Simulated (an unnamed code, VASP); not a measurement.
# AlN: VASP beside the unnamed code, part 2 of 2

Aim: how closely do two programs agree when they are given the same cell, functional and k mesh? The structure shown comes from an earlier run, which isn't shown and may have moved the atoms alone.

VASP 6.6.1 and the unnamed code.

So far: Set-up; the unnamed code: elastic constants, LDA.

## Step 3: VASP: elastic constants, LDA

Level of this step: LDA; plane waves and PAW (Al, N) (VASP).

The same cell, functional (in two slightly different forms) and mesh now go to VASP, with its own data sets.

Lines of VASP's logs that name or quote its potential files are left out.

The input, INCAR:

```
SYSTEM = AlN
PREC = Accurate
ENCUT = 600
EDIFF = 1E-08
NELM = 120
ISMEAR = 0
SIGMA = 0.01
LREAL = .FALSE.
ALGO = Normal
GGA = PW92
NBANDS = 14
LORBIT = 11
LWAVE = .FALSE.
LCHARG = .FALSE.
ISIF = 3
IBRION = 6
NFREE = 2
POTIM = 0.015
NSW = 1
LASPH = .TRUE.
GGA_COMPAT = .FALSE.
EFERMI = MIDGAP
KPAR = 2
```

The input, POSCAR:

```
AlN
1.0
    3.0316417907     -0.0000000001      0.0000000000
   -1.5158208952      2.6254788060      0.0000000000
    0.0000000000      0.0000000000      4.8317765391
Al N
2 2
Direct
    0.3333333334      0.6666666668      0.9983923552
    0.6666666668      0.3333333334      0.4983923552
    0.3333333334      0.6666666668      0.3816076448
    0.6666666668      0.3333333334      0.8816076448
```

The input, KPOINTS:

```
Automatic mesh
0
Gamma
9 9 4
0 0 0
```

The projector-augmented-wave data sets are Al and N (LDA family, release 64).

Launch:

```bash
mpirun -np 2 vasp_std
```

Some long numbers in the logs are rounded to 6 decimals here.

Log:

```text
[banner, memory and clock lines left out]
running    2 mpi-ranks, on    1 nodes
 distrk:  each k-point on    1 cores,    2 groups
 distr:  one band on    1 cores,    1 groups

 POSCAR found type information on POSCAR AlN
 POSCAR found :  2 types and       4 ions
|                                                                             |
|               ----> ADVICE to this user running VASP <----                  |
|                                                                             |
|     You enforced a specific xc type in the INCAR file but a different       |
|     [... a line on the potential file left out ...]
|     I HOPE YOU KNOW WHAT YOU ARE DOING!                                     |
|                                                                             |

 LDA part: xc-table for (Slater(with rela. corr.)+PW92), standard interpolation
 POSCAR, INCAR and KPOINTS ok, starting setup
 FFT: planning ... GRIDC
 FFT: planning ... GRID_SOFT
 FFT: planning ... GRID
 WAVECAR not read
 entering main loop
       N       E                     dE             d eps       ncg     rms          rms(c)
DAV:   1     0.489427273180E+02    0.48943E+02   -0.83379E+03  1008   0.117E+03
DAV:   2    -0.344659805188E+02   -0.83409E+02   -0.75434E+02  1404   0.206E+02
DAV:   3    -0.381915817756E+02   -0.37256E+01   -0.37073E+01  1350   0.449E+01
DAV:   4    -0.382129177893E+02   -0.21336E-01   -0.21333E-01  1128   0.419E+00
DAV:   5    -0.382131249005E+02   -0.20711E-03   -0.20709E-03  1362   0.405E-01    0.129E+01
DAV:   6    -0.328672372490E+02    0.53459E+01   -0.14296E+01  1176   0.282E+01    0.462E+00
DAV:   7    -0.328132410879E+02    0.53996E-01   -0.84804E-01  1254   0.591E+00    0.291E+00
DAV:   8    -0.327587011845E+02    0.54540E-01   -0.87575E-02  1146   0.260E+00    0.418E-01
DAV:   9    -0.327531609580E+02    0.55402E-02   -0.12860E-02  1290   0.815E-01    0.211E-01
DAV:  10    -0.327533321764E+02   -0.17122E-03   -0.88654E-04  1152   0.209E-01    0.107E-01
DAV:  11    -0.327532766830E+02    0.55493E-04   -0.11333E-04  1284   0.868E-02    0.196E-02
DAV:  12    -0.327532762420E+02    0.44102E-06   -0.19839E-06  1284   0.113E-02    0.628E-03
DAV:  13    -0.327532760356E+02    0.20635E-06   -0.85280E-07  1302   0.704E-03    0.297E-04
DAV:  14    -0.327532760402E+02   -0.45417E-08   -0.29534E-08  1194   0.135E-03
   1 F= -.32753276E+02 E0= -.32753276E+02  d E =0.000000E+00
[... from here on, the cycles between the ionic steps are left out ...]
   2 F= -.32791502E+02 E0= -.32791502E+02  d E =0.000000E+00
   3 F= -.32683908E+02 E0= -.32683908E+02  d E =0.000000E+00
  13 F= -.32749396E+02 E0= -.32749396E+02  d E =0.000000E+00
  14 F= -.32751063E+02 E0= -.32751063E+02  d E =0.000000E+00
  15 F= -.32751063E+02 E0= -.32751063E+02  d E =0.000000E+00
  16 F= -.32750345E+02 E0= -.32750345E+02  d E =0.000000E+00
  17 F= -.32750607E+02 E0= -.32750607E+02  d E =0.000000E+00
  18 F= -.32751050E+02 E0= -.32751050E+02  d E =0.000000E+00
  19 F= -.32751050E+02 E0= -.32751050E+02  d E =0.000000E+00
  20 F= -.32750744E+02 E0= -.32750744E+02  d E =0.000000E+00
 Finite differences progress:
  Degree of freedom:  10/ 10
  Displacement:        1/  2
  Total:              19/ 20
 bond charge predicted
       N       E                     dE             d eps       ncg     rms          rms(c)
DAV:   1    -0.327541177036E+02   -0.33736E-02   -0.32904E+00  1204   0.142E+01    0.344E-01
DAV:   2    -0.327515257648E+02    0.25919E-02   -0.23128E-02  1612   0.138E+00    0.153E-01
DAV:   3    -0.327504869839E+02    0.10388E-02   -0.24994E-03  1450   0.489E-01    0.401E-02
DAV:   4    -0.327505040389E+02   -0.17055E-04   -0.51359E-04  1492   0.169E-01    0.241E-02
DAV:   5    -0.327504990224E+02    0.50164E-05   -0.59233E-06  1612   0.236E-02    0.119E-02
DAV:   6    -0.327504980631E+02    0.95937E-06   -0.15048E-06  1440   0.107E-02    0.264E-03
DAV:   7    -0.327504980455E+02    0.17541E-07   -0.13209E-07  1492   0.364E-03    0.110E-03
DAV:   8    -0.327504980441E+02    0.13767E-08   -0.19133E-08  1286   0.135E-03
  21 F= -.32750498E+02 E0= -.32750498E+02  d E =0.000000E+00
 Finite differences progress:
  Degree of freedom:  10/ 10
  Displacement:        2/  2
  Total:              20/ 20
```

OUTCAR, selected parts (step 3):

```text
ion  position               nearest neighbor table
   1  0.333  0.667  0.998-   4 1.84   4 1.84   4 1.84   3 1.85   2 2.98   2 2.98   2 2.98   2 2.98
                             2 2.98   2 2.98
   2  0.667  0.333  0.498-   3 1.84   3 1.84   3 1.84   4 1.85   1 2.98   1 2.98   1 2.98   1 2.98
                             1 2.98   1 2.98
   3  0.333  0.667  0.382-   2 1.84   2 1.84   2 1.84   1 1.85
   4  0.667  0.333  0.882-   1 1.84   1 1.84   1 1.84   2 1.85

  LATTYP: Found a hexagonal cell.
 ALAT       =     3.0316417907
 C/A-ratio  =     1.5937821394

 Subroutine GETGRP returns: Found 12 space group operations
 (whereof  6 operations were pure point group operations)

The static configuration has the point symmetry C_3v.
 The point group associated with its full space group is C_6v.

 Found     36 irreducible k-points:

   k-points           NKPTS =     36   k-points in BZ     NKDIM =     36   number of bands    NBANDS=     14

   dimension x,y,z NGX =    24 NGY =   24 NGZ =   40
   dimension x,y,z NGXF=    48 NGYF=   48 NGZF=   80

   ENCUT  =  600.0 eV  44.10 Ry    6.64 a.u.   6.05  6.05  9.65*2*pi/ulx,y,z

   NELECT =      16.0000    total number of electrons

 k-points in reciprocal lattice and weights: Automatic mesh
   0.00000000  0.00000000  0.00000000       0.003
   0.11111111  0.00000000  0.00000000       0.019
   0.22222222  0.00000000  0.00000000       0.019
   0.33333333  0.00000000  0.00000000       0.019
   0.44444444  0.00000000  0.00000000       0.019
   0.11111111  0.11111111  0.00000000       0.019
   0.22222222  0.11111111  0.00000000       0.037
   0.33333333  0.11111111  0.00000000       0.037
   0.44444444  0.11111111  0.00000000       0.019
[...]
0.33333333  0.22222222  0.50000000       0.037
   0.33333333  0.33333333  0.50000000       0.006

 average (electrostatic) potential at core
       1 -68.8055       2 -68.8542       3 -58.9727       4 -58.9785

 E-fermi :   9.1948

 k-point     1 :       0.0000    0.0000    0.0000
  band No.  band energies     occupation
    ...
      4       5.7876      2.00000
      5       5.7876      2.00000
      6       6.4737      2.00000
      7       6.4737      2.00000
      8       6.7305      2.00000
      9      11.6985      0.00000
     10      13.9470      0.00000
     11      17.8911      0.00000
     12      18.2187      0.00000
     13      18.2187      0.00000
    ...

 k-point     2 :       0.1111    0.0000    0.0000
  band No.  band energies     occupation
    ...
      4       5.0482      2.00000
      5       5.5720      2.00000
      6       5.8114      2.00000
      7       6.4531      2.00000
      8       6.6559      2.00000
      9      12.3422      0.00000
     10      14.5461      0.00000
     11      17.0532      0.00000
     12      17.3007      0.00000
     13      18.7044      0.00000
    ...

 k-point     3 :       0.2222    0.0000    0.0000
  band No.  band energies     occupation
    ...
      4       3.4623      2.00000
      5       4.5198      2.00000
      6       5.1358      2.00000
      7       6.3271      2.00000
      8       6.3736      2.00000
      9      13.3166      0.00000
     10      14.8916      0.00000
     11      15.3484      0.00000
     12      17.0921      0.00000
     13      18.9010      0.00000
    ...

[...]
...
      4       4.1766      2.00000
      5       4.4333      2.00000
      6       5.5477      2.00000
      7       6.2057      2.00000
      8       6.4785      2.00000
      9      13.1944      0.00000
     10      15.3198      0.00000
     11      16.0271      0.00000
     12      16.1684      0.00000
     13      18.9616      0.00000
    ...

  Total        3.4331700      3.4331700      3.7704040      0.0000000     -0.0000000      0.0000000
  in kB      143.0252276    143.0252276    157.0743339      0.0000000     -0.0000000      0.0000000
  external PRESSURE =     147.7082630 kB  Pullay stress =       0.0000000 kB

  energy-cutoff  :      600.00
  volume of cell :       38.46
      direct lattice vectors                 reciprocal lattice vectors
     3.031641791 -0.000000000  0.000000000     0.329854273  0.190441454  0.000000000
    -1.515820895  2.625478806  0.000000000     0.000000000  0.380882907  0.000000000
     0.000000000  0.000000000  4.831776539     0.000000000  0.000000000  0.206963214

 POSITION                                       TOTAL-FORCE (eV/Angst)
 -----------------------------------------------------------------------------------
      0.00000      1.75032      4.82401        -0.000000      0.000000     -0.146846
      1.51582      0.87516      2.40812        -0.000000     -0.000000     -0.107027
      0.00000      1.75032      1.82884         0.000000      0.000000      0.368488
      1.51582      0.87516      4.25973         0.000000     -0.000000     -0.114615
 -----------------------------------------------------------------------------------
    total drift:                               -0.000000     -0.000000      0.000061

  FREE ENERGIE OF THE ION-ELECTRON SYSTEM (eV)
  ---------------------------------------------------
  free  energy   TOTEN  =       -32.7504980441 eV

  energy  without entropy=      -32.7504980441  energy(sigma->0) =      -32.75049804

  SYMMETRIZED ELASTIC MODULI (kBar)
 Direction    XX          YY          ZZ          XY          YZ          ZX
 --------------------------------------------------------------------------------
 XX        5614.6215   1361.5279    804.2947      0.0000      0.0000      0.0000
 YY        1361.5279   5614.6215    804.2947      0.0000     -0.0000      0.0000
 ZZ         804.2947    804.2947   5588.5015      0.0000      0.0000      0.0000
 XY           0.0000      0.0000      0.0000   2126.5468      0.0000      0.0000
 YZ           0.0000     -0.0000      0.0000      0.0000   1434.3237      0.0000
 ZX           0.0000      0.0000      0.0000      0.0000      0.0000   1434.3237
 --------------------------------------------------------------------------------

 Eigenvectors and eigenvalues of the dynamical matrix
 ----------------------------------------------------

   1 f  =   23.538853 THz   147.898974 2PiTHz  785.171615 cm-1    97.348829 meV
             X         Y         Z           dx          dy          dz
      0.000000  1.750319  4.824009    -0.000000    0.000000    0.077912
      1.515821  0.875160  2.408120    -0.000000    0.000000   -0.077912
      0.000000  1.750319  1.843843     0.000000   -0.000000   -0.702801
      1.515821  0.875160  4.259731     0.000000   -0.000000    0.702801

   2 f  =   22.381625 THz   140.627895 2PiTHz  746.570637 cm-1    92.562920 meV
             X         Y         Z           dx          dy          dz
      0.000000  1.750319  4.824009    -0.222767   -0.348132    0.000000
      1.515821  0.875160  2.408120    -0.222767   -0.348132    0.000000
      0.000000  1.750319  1.843843     0.309240    0.483269   -0.000000
      1.515821  0.875160  4.259731     0.309240    0.483269   -0.000000

   3 f  =   22.381625 THz   140.627895 2PiTHz  746.570637 cm-1    92.562920 meV
             X         Y         Z           dx          dy          dz
      0.000000  1.750319  4.824009    -0.348132    0.222767    0.000000
      1.515821  0.875160  2.408120    -0.348132    0.222767    0.000000
      0.000000  1.750319  1.843843     0.483269   -0.309240    0.000000
      1.515821  0.875160  4.259731     0.483269   -0.309240   -0.000000

   4 f  =   22.245852 THz   139.774810 2PiTHz  742.041745 cm-1    92.001409 meV
             X         Y         Z           dx          dy          dz
      0.000000  1.750319  4.824009    -0.209358   -0.327172    0.000000
      1.515821  0.875160  2.408120     0.209358    0.327172    0.000000
      0.000000  1.750319  1.843843    -0.318476   -0.497695   -0.000000
      1.515821  0.875160  4.259731     0.318476    0.497695   -0.000000

   5 f  =   22.245852 THz   139.774810 2PiTHz  742.041745 cm-1    92.001409 meV
             X         Y         Z           dx          dy          dz
      0.000000  1.750319  4.824009     0.327172   -0.209358   -0.000000
      1.515821  0.875160  2.408120    -0.327172    0.209358   -0.000000
      0.000000  1.750319  1.843843     0.497695   -0.318476    0.000000
      1.515821  0.875160  4.259731    -0.497695    0.318476    0.000000

   6 f  =   20.344270 THz   127.826816 2PiTHz  678.611788 cm-1    84.137101 meV
             X         Y         Z           dx          dy          dz
      0.000000  1.750319  4.824009     0.000000    0.000000    0.413276
      1.515821  0.875160  2.408120    -0.000000   -0.000000    0.413276
      0.000000  1.750319  1.843843     0.000000    0.000000   -0.573762
      1.515821  0.875160  4.259731    -0.000000   -0.000000   -0.573762

   7 f  =   17.503338 THz   109.976715 2PiTHz  583.848507 cm-1    72.387956 meV
             X         Y         Z           dx          dy          dz
      0.000000  1.750319  4.824009    -0.000000    0.000000   -0.702801
      1.515821  0.875160  2.408120     0.000000    0.000000    0.702801
      0.000000  1.750319  1.843843     0.000000   -0.000000   -0.077912
      1.515821  0.875160  4.259731     0.000000    0.000000    0.077912

   8 f  =    7.147169 THz    44.906987 2PiTHz  238.403894 cm-1    29.558302 meV
             X         Y         Z           dx          dy          dz
      0.000000  1.750319  4.824009    -0.318478   -0.497695   -0.000000
      1.515821  0.875160  2.408120     0.318478    0.497695   -0.000000
      0.000000  1.750319  1.843843     0.209359    0.327171   -0.000000
      1.515821  0.875160  4.259731    -0.209359   -0.327171   -0.000000

   9 f  =    7.147169 THz    44.906987 2PiTHz  238.403894 cm-1    29.558302 meV
             X         Y         Z           dx          dy          dz
      0.000000  1.750319  4.824009     0.497695   -0.318478   -0.000000
      1.515821  0.875160  2.408120    -0.497695    0.318478    0.000000
      0.000000  1.750319  1.843843    -0.327171    0.209359   -0.000000
      1.515821  0.875160  4.259731     0.327171   -0.209359   -0.000000

  10 f/i=    0.000118 THz     0.000743 2PiTHz    0.003942 cm-1     0.000489 meV
             X         Y         Z           dx          dy          dz
      0.000000  1.750319  4.824009     0.387870   -0.422771   -0.000000
      1.515821  0.875160  2.408120     0.387870   -0.422771   -0.000000
      0.000000  1.750319  1.843843     0.279410   -0.304551   -0.000000
      1.515821  0.875160  4.259731     0.279410   -0.304551   -0.000000

  11 f/i=    0.000118 THz     0.000743 2PiTHz    0.003942 cm-1     0.000489 meV
             X         Y         Z           dx          dy          dz
      0.000000  1.750319  4.824009    -0.422771   -0.387870   -0.000000
      1.515821  0.875160  2.408120    -0.422771   -0.387870   -0.000000
      0.000000  1.750319  1.843843    -0.304551   -0.279410   -0.000000
      1.515821  0.875160  4.259731    -0.304551   -0.279410   -0.000000

  12 f/i=    0.000929 THz     0.005837 2PiTHz    0.030989 cm-1     0.003842 meV
             X         Y         Z           dx          dy          dz
      0.000000  1.750319  4.824009    -0.000000   -0.000000    0.573762
      1.515821  0.875160  2.408120    -0.000000   -0.000000    0.573762
      0.000000  1.750319  1.843843    -0.000000   -0.000000    0.413276
      1.515821  0.875160  4.259731    -0.000000   -0.000000    0.413276

 ELASTIC MODULI CONTR FROM IONIC RELAXATION (kBar)
 Direction    XX          YY          ZZ          XY          YZ          ZX
 --------------------------------------------------------------------------------
 XX       -1220.5488    545.2818    748.9893     -0.0000     -0.0000     -0.0000
 YY         545.2818  -1220.5488    748.9893     -0.0000     -0.0000      0.0000
 ZZ         748.9893    748.9893  -1661.5207      0.0000      0.0000      0.0000
 XY          -0.0000     -0.0000      0.0000   -882.9153     -0.0000     -0.0000
 YZ           0.0000     -0.0000      0.0000     -0.0000   -252.1990     -0.0000
 ZX           0.0000     -0.0000      0.0000      0.0000     -0.0000   -252.1990
 --------------------------------------------------------------------------------

 TOTAL ELASTIC MODULI (kBar)
 Direction    XX          YY          ZZ          XY          YZ          ZX
 --------------------------------------------------------------------------------
 XX        4394.0726   1906.8097   1553.2841      0.0000     -0.0000     -0.0000
 YY        1906.8097   4394.0726   1553.2841      0.0000     -0.0000      0.0000
 ZZ        1553.2841   1553.2841   3926.9809      0.0000      0.0000      0.0000
 XY           0.0000      0.0000      0.0000   1243.6315     -0.0000     -0.0000
 YZ           0.0000     -0.0000      0.0000     -0.0000   1182.1247      0.0000
 ZX           0.0000     -0.0000      0.0000      0.0000      0.0000   1182.1247
 --------------------------------------------------------------------------------

 total charge
# of ion       s       p       d       tot
------------------------------------------
    1        0.389   0.497   0.000   0.886
    2        0.389   0.497   0.000   0.886
    3        1.214   2.676   0.000   3.890
    4        1.214   2.676   0.000   3.890
--------------------------------------------------
tot          3.206   6.346   0.000   9.552

[... 1 further part left out ...]
```

CONTCAR:

```
AlN
   1.00000000000000
     3.0316417907000002   -0.0000000001000000    0.0000000000000000
    -1.5158208952000001    2.6254788059999998    0.0000000000000000
     0.0000000000000000    0.0000000000000000    4.8317765390999998
  Al              N
     2     2
Direct
     0.3333333333999988    0.6666666667999976    0.9983923551999965
     0.6666666667999976    0.3333333333999988    0.4983923551999965
     0.3333333333999988    0.6666666667999976    0.3785031965957793
     0.6666666667999976    0.3333333333999988    0.8816076447999990
```

Levels, forces or a CONTCAR printed for this step are those of its last displaced cell, not of the structure at rest.

## Step 4: Comparison

Known differences besides the potentials themselves: fixed occupations in the unnamed code, narrow Gaussian smearing in VASP; the cutoff is 1387.78 eV in the unnamed code and 600 eV in VASP; VASP's log shows a relativistic correction to its local exchange, the unnamed code's none; VASP takes each elastic constant from one size of strain, the unnamed code from those that its log lists. Total energies have different zeros and are not compared.

The two programs side by side:

```
 quantity  unnamed  VASP  difference
C11 (GPa)   448.1  439.4     +1.98 %
C22 (GPa)   448.1  439.4     +1.98 %
C33 (GPa)   405.0  392.7     +3.14 %
C12 (GPa)   192.3  190.7     +0.86 %
C13 (GPa)   158.2  155.3     +1.82 %
C23 (GPa)   158.2  155.3     +1.82 %
C44 (GPa)   121.1  118.2     +2.43 %
C55 (GPa)   121.1  118.2     +2.43 %
C66 (GPa)   127.9  124.4     +2.85 %
```

## Step 5: Outcome

| Quantity | Value |
| --- | --- |
| difference in C33 (elastic constants, LDA) | 3.1 % |

What this shows: The difference in C33 is 3.1 % (elastic constants, LDA), within the 5 % picked in this series as the mark of a large difference. Such differences can come from data sets, numerical settings and the points named under the comparisons, not from the functional's error against experiment.

## Going back: elastic constants of a cell under stress

The cell of VASP's elastic run in step 3 isn't at equilibrium: it stands at a pressure of 14.7 GPa. IBRION = 6 differentiates the stress times the volume, which gives the slope of stress against strain only at zero stress. Otherwise the constants that change the volume, C11 to C33, come out too low in a compressed cell and too high in a stretched one, each by about the size of the stress along its axis, and VASP doesn't warn of it.

The slopes can be measured directly. The cell is stretched and compressed by 1 % along x, y and z, the atoms are relaxed in each of the six cells, and the stresses are differenced. Six more cells at 0.5 % test the step. Changes to INCAR:

```diff
-ISIF = 3
+ISIF = 2
-IBRION = 6
+IBRION = 2
-NFREE = 2
-POTIM = 0.015
-NSW = 1
+NSW = 40
+EDIFFG = -0.002
```

The first run was on 2 MPI ranks of Intel Xeon Platinum 8259CL at 2.50GHz (Skylake/Cascade Lake), shared host. The new runs used another build of VASP 6.6.1, on 2 MPI ranks of AMD EPYC (Zen 4) in a virtual machine, shared host. In GPa, with Cij and Cji averaged:

| constant | first run | from ±1 % | from ±0.5 % | unnamed code |
| --- | --- | --- | --- | --- |
| C11 | 439.4 | 455.3 | 454.5 | 448.1 |
| C12 | 190.7 | 206.5 | 205.8 | 192.3 |
| C13 | 155.3 | 170.8 | 171.0 | 158.2 |
| C22 | 439.4 | 454.5 | 456.8 | 448.1 |
| C33 | 392.7 | 407.2 | 408.2 | 405.0 |
| mean of the nine (Voigt bulk modulus) | 252.7 | 268.2 | 268.1 | 257.6 |

Halving the strain moves no constant by more than 2.3 GPa. On average the direct constants lie 15.5 GPa above the first ones, close to the 14.7 GPa expected from the pressure. The unnamed code's mean less VASP's goes from +4.9 to -10.5 GPa. The shear constants weren't repeated. Relaxing the cell to zero stress before an elastic run avoids the question.

[Lines on the potential files, build, host, timing and source positions are cut from VASP's logs without a mark.]

[Logs are printed without paths, hosts, clocks, repeated set-up lines and the standing remarks that a program may print on its own settings, such as how far it seeks lower states.]

[Hosts, paths, dates, database ids (printed as entryN), source tags and the programs' standing remarks are cut or masked in the printed files.]

[VASP runs that did not converge can be left out without a line of their own.]
